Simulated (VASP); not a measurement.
# PbS (F-43m) in VASP: G0W0 quasiparticle levels with LDA

Aim: the G0W0 quasiparticle levels of PbS with LDA.

All numbers are computed with VASP 6.6.1; they aren't measurements. Logs are shortened: lines on timing, memory, paths and dates and some standing lists are left out, and cuts for length are marked.

### Step 1. The cell of the first run

It takes space group F-43m (No. 216, cubic). The conventional cell has a = 6.602 Å, b = 6.602 Å, c = 6.602 Å, α = 90.00°, β = 90.00°, γ = 90.00°. Pb (site symmetry -43m) has 4 S at 2.86 Å within 3.8 Å. Within 3.8 Å of S (site symmetry -43m) lie 4 Pb at 2.86 Å.

### Step 2. G0W0 quasiparticle levels, LDA

Input file POSCAR:

```
PbS
1.0
    0.0000000000      3.3009775035      3.3009775035
    3.3009775035      0.0000000000      3.3009775035
    3.3009775035      3.3009775035      0.0000000000
Pb S
1 1
Direct
    0.0000000000      0.0000000000      0.0000000000
    0.2500000000      0.2500000000      0.2500000000
```

Input file INCAR.step1:

```
SYSTEM = PbS
ALGO = Normal ; EDIFF = 1E-8
ENCUT = 500 ; GGA = CA
ISMEAR = 0 ; LASPH = .TRUE.
LCHARG = .FALSE. ; LREAL = .FALSE.
LWAVE = .TRUE. ; NELM = 80
PREC = Accurate ; SIGMA = 0.01
```

Input file INCAR.step2:

```
SYSTEM = PbS
ALGO = Exact ; EDIFF = 1E-8
ENCUT = 500 ; GGA = CA
ISMEAR = 0 ; ISTART = 1
LASPH = .TRUE. ; LCHARG = .FALSE.
LOPTICS = .TRUE. ; LREAL = .FALSE.
LWAVE = .TRUE. ; NBANDS = 71
NELM = 1 ; PREC = Accurate
SIGMA = 0.01
```

Input file INCAR.step3:

```
SYSTEM = PbS
ALGO = EVGW0 ; EDIFF = 1E-8
ENCUT = 500 ; ENCUTGW = 80.0
GGA = CA ; ISMEAR = 0
ISTART = 1 ; LASPH = .TRUE.
LCHARG = .FALSE. ; LREAL = .FALSE.
LWAVE = .FALSE. ; NBANDS = 71
NBANDSGW = 19 ; NELMGW = 1
NOMEGA = 48 ; PREC = Accurate
PRECFOCK = Fast ; SIGMA = 0.01
```

Input file KPOINTS:

```
k-points
0
G
  2 2 2
  0 0 0
```

Potentials or basis: VASP PAW LDA potentials, release 64 (Pb_d_GW, S_GW).

On the command line:

```sh
$ cat potpaw_LDA.64/Pb_d_GW/POTCAR potpaw_LDA.64/S_GW/POTCAR > POTCAR
$ cp INCAR.step1 INCAR
$ mpirun -np 1 vasp_std > vasp.out
$ cp INCAR.step2 INCAR
$ mpirun -np 1 vasp_std > vasp.out
$ cp INCAR.step3 INCAR
$ mpirun -np 1 vasp_std > vasp.out
```

OUTCAR:

```text
SYSTEM = PbS
   EDIFF = 1E-8
   ENCUT = 500
   ENCUTGW = 80.0
   GGA = CA
   ISMEAR = 0
   ISTART = 1
   LASPH = .TRUE.
   LREAL = .FALSE.
   NELMGW = 1
   PREC = Accurate
   PRECFOCK = Fast

 ion  position               nearest neighbor table
   1  0.000  0.000  0.000-
   2  0.250  0.250  0.250-

  LATTYP: Found a face centered cubic cell.
 ALAT       =     6.6019550070

  Lattice vectors:

 A1 = (   0.0000000000,   3.3009775035,   3.3009775035)
 A2 = (   3.3009775035,   0.0000000000,   3.3009775035)
 A3 = (   3.3009775035,   3.3009775035,   0.0000000000)

Analysis of symmetry for initial positions (statically):
=====================================================================
 Subroutine PRICEL returns:
 Original cell was already a primitive cell.

 Routine SETGRP: Setting up the symmetry group for a
 face centered cubic supercell.

 Subroutine GETGRP returns: Found 24 space group operations
 (whereof 24 operations were pure point group operations)
 out of a pool of 48 trial point group operations.

The static configuration has the point symmetry T_d .

Analysis of symmetry for dynamics (positions and initial velocities):
=====================================================================
 Subroutine PRICEL returns:
 Original cell was already a primitive cell.

 Routine SETGRP: Setting up the symmetry group for a
 face centered cubic supercell.

 Subroutine GETGRP returns: Found 24 space group operations
 (whereof 24 operations were pure point group operations)
 out of a pool of 48 trial point group operations.

The dynamic configuration has the point symmetry T_d .

 Subroutine INISYM returns: Found 24 space group operations
 (whereof 24 operations are pure point group operations),
 and found     1 'primitive' translations

----------------------------------------------------------------------------------------

                                     Primitive cell

  volume of cell :      71.9379

  direct lattice vectors                    reciprocal lattice vectors
     0.000000000  3.300977503  3.300977503    -0.151470284  0.151470284  0.151470284
     3.300977503  0.000000000  3.300977503     0.151470284 -0.151470284  0.151470284
     3.300977503  3.300977503  0.000000000     0.151470284  0.151470284 -0.151470284

  length of vectors
[... 33 lines left out ...]
 ===========================================

 Found      3 irreducible k-points:

 Following reciprocal coordinates:
            Coordinates               Weight
  0.000000  0.000000  0.000000      1.000000
  0.500000  0.000000  0.000000      4.000000
  0.500000  0.500000  0.000000      3.000000
   k-points           NKPTS =      3   k-points in BZ     NKDIM =      8   number of bands    NBANDS=     71
   number of dos      NEDOS =    301   number of ions     NIONS =      2
   total plane-waves  NPLWV =  46656
   dimension x,y,z NGX =    36 NGY =   36 NGZ =   36
   dimension x,y,z NGXF=    72 NGYF=   72 NGZF=   72
   ions per type =               1   1
   NGX,Y,Z   is equivalent  to a cutoff of  12.82, 12.82, 12.82 a.u.
   NGXF,Y,Z  is equivalent  to a cutoff of  25.64, 25.64, 25.64 a.u.
 SYSTEM =  PbS
   PREC   = accura    normal or accurate (medium, high low for compatibility)
   ISTART =      1    job   : 0-new  1-cont  2-samecut
   ICHARG =      0    charge: 1-file 2-atom 10-const
   ISPIN  =      1    spin polarized calculation?
   LNONCOLLINEAR =      F non collinear calculations
   LSORBIT =      F    spin-orbit coupling
   LASPH  =      T    aspherical Exc in radial PAW
   ENCUT  =  500.0 eV  36.75 Ry    6.06 a.u.   8.51  8.51  8.51*2*pi/ulx,y,z
   NELM   =     60;   NELMIN=  2; NELMDL=  0     # of ELM steps
   EDIFF  = 0.1E-07   stopping-criterion for ELM
   LREAL  =      F    real-space projection
   EDIFFG = 0.1E-06   stopping-criterion for IOM
   NSW    =      0    number of steps for IOM
   IBRION =     -1    ionic relax: 0-MD 1-quasi-New 2-CG
   NFREE  =      0    steps in history (QN), initial steepest desc. (CG)
   ISIF   =      0    stress and relaxation
   ISYM   =      3    0-nonsym 1-usesym 2-fastsym
   POTIM  = 0.5000    time-step for ionic-motion
   TEBEG  =    0.0;   TEEND  =   0.0 temperature during run
   PSTRESS=    0.0 pullay stress
   NELECT =      22.0000    total number of electrons
   NUPDOWN=      -1.0000    fix difference up-down
   EMIN   =  10.00;   EMAX   =-10.00  energy-range for DOS
   EFERMI =   0.00;   METHOD = LEGACY
   ISMEAR =     0;   SIGMA  =   0.01  broadening in eV -4-tet -1-fermi 0-gaus
   EFERMI_NEDOS =   21; number of points for ismear=-14 and -15
   IALGO  =     38    algorithm
   IMIX   =      4    mixing-type and parameters
     AMIX     =   0.40;   BMIX     =  1.00
     AMIX_MAG =   1.60;   BMIX_MAG =  1.00
  volume/ion in A,a.u.               =      35.97       242.73
  Fermi-wavevector in a.u.,A,eV,Ry     =   1.102969  2.084308 16.552029  1.216540
  Thomas-Fermi vector in A             =   2.239420
   LORBIT       =      0    0 simple, 1 ext, 2 COOP (PROOUT), +10 PAW based schemes
   GGA     = CA    functional components
   LHFCALC =     T    Hartree Fock is set to
   PRECFOCK=fast      Normal, Fast or Accurate (Low or Medium for compatibility)
   ENCUT4O =  -1.0   cutoff for four orbital integrals eV
   NKREDX  =     1    reduce k-point grid by
   NKREDY  =     1    reduce k-point grid by
   NKREDZ  =     1    reduce k-point grid by
   AEXX    =    1.0000 exact exchange contribution
   HFSCREEN=    0.0000 screening length (either q_TF or 0.3 A-1)
   HFSCREENC=   0.0000 screening length for correlation (either q_TF or 0.3 A-1)
   ENCUTFOCK=  -1.0 apply spherical cutoff to Coloumb kernel
   IVDW    =     0    specifies the selected vdW correction
   LEPSILON=     F    determine dielectric tensor
   LRPA    =     F    only Hartree local field effects (RPA)
   LRPAFORCE           =     F    calculate RPA forces
   ENCUTGW             =  80.0    cutoff for response function in eV
   ENCUTGWSOFT         =  64.0    soft cutoff for Coulomb kernel in GW response function in eV
   ENCUTLF             =  -1.0    cutoff for local field effects
   NELMGW              =     1    number of iterations in solving QP/BSE equation
   NELMHF              =     1    number of iterations in the inner HF iteration
   NKREDLFX            =     1    NKREDLFY  =   1   NKREDLFZ  =   1
 non-spin polarized calculation
 Gauss-broadening in eV      SIGMA  =   0.01
  energy-cutoff  :      500.00
  volume of cell :       71.94
 maximum number of plane-waves:      1850
 NGX is ok and might be reduce to    36
  NGX = 20; NGY = 20; NGZ = 20
   NGX = 17   NGY = 17   NGZ = 17
 maximum number of plane-waves:       120
 NGX is ok and might be reduce to    14

 QP shifts <psi_nk| G(iteration)W_0 |psi_nk>: iteration 1
 for sc-GW calculations column KS-energies equals QP-energies in previous step
 and V_xc(KS)=  KS-energies - (<T + V_ion + V_H > + <T+V_H+V_ion>^1  + <V_x>^1)

 k-point   1 :       0.0000    0.0000    0.0000
  band No.  KS-energies  QP-energies   sigma(KS)   V_xc(KS)     V^pw_x(r,r')   Z            occupation Imag(sigma)

      1    -137.5506    -166.0422     -29.7593       6.2340     -36.1439       0.7916       2.0000       1.1933
      2     -15.4770     -24.4155     -20.8353      -9.8584     -25.3046       0.8143       2.0000       1.1340
      3     -15.4770     -24.4155     -20.8353      -9.8584     -25.3046       0.8143       2.0000       1.1340
      4     -15.4770     -24.4155     -20.8353      -9.8584     -25.3046       0.8143       2.0000       1.1340
      5     -15.4353     -24.4026     -20.8504      -9.8291     -25.2763       0.8136       2.0000       1.0980
      6     -15.4353     -24.4026     -20.8504      -9.8291     -25.2763       0.8136       2.0000       1.0980
[... 44 lines left out ...]
      5     -15.4453     -24.4050     -20.8317      -9.8255     -25.2636       0.8141       2.0000       1.1054
      6     -15.4256     -24.3648     -20.8656      -9.8309     -25.2880       0.8101       2.0000       1.0944
[... 11 lines left out ...]
     18      11.1565      12.6882      -7.4935      -9.2982      -3.8815       0.8487       0.0000      -0.9180
     19      11.1565      12.6882      -7.4935      -9.2982      -3.8815       0.8487       0.0000      -0.9180
```

Wall time 74 s (1 thread of Intel Xeon Platinum 8259CL at 2.50GHz (Skylake/Cascade Lake), shared host); peak memory 0.66 GiB.

What came out:

```
Quasiparticle gap                                   : 2.71 eV
Least direct quasiparticle gap                      : 2.71 eV
Band gap of the starting levels on the mesh         : 1.11 eV
Least direct gap of the starting levels on the mesh : 1.11 eV
```

Caveat: the k points lie up to 0.82 Å⁻¹ apart; screening cutoff and mesh are small and nothing is extrapolated, so the quasiparticle values aren't converged; spin-orbit coupling is left out, which moves the levels of the heavy elements.

Checking the settings:

There is a warning in the output of the VASP run above:

```
Automatic setting of frequency mesh for GW failed. Frequency mesh
properly not suitable for determining QP energies. Consider
increasing number of kpoints.
```

The frequency grid, with NOMEGA = 48 and OMEGAMAX left to VASP, is too coarse for a Kohn–Sham gap of 1.11 eV. The warning speaks of k-points, but it appears when OMEGAMAX/NOMEGA is more than about half the Kohn–Sham gap, and a denser frequency grid ends it on the same k mesh.

So the calculation was run again with these lines in the INCAR, all else as before:

```
NOMEGA = 96
OMEGAMAX = 30
```

The warning no longer appears. A third run, with NOMEGA = 192, tests whether that is enough.

|  | first run | second run | third run |
| --- | --- | --- | --- |
| quasiparticle gap (eV) | 2.71 | 1.82 | 1.80 |

The coarse grid made the gap 0.89 eV wider than the second run's. Refining further moves it by only 0.02 eV, so about 1.80 eV is the value to keep from these settings. The k mesh, the bands and the response cutoff are unchanged, so this says nothing about their convergence.

All runs used VASP 6.6.1, the later ones in a build with local bug fixes that don't change this comparison. The second took 47 s on one core of an Intel Xeon 6975P-C, on a shared host.
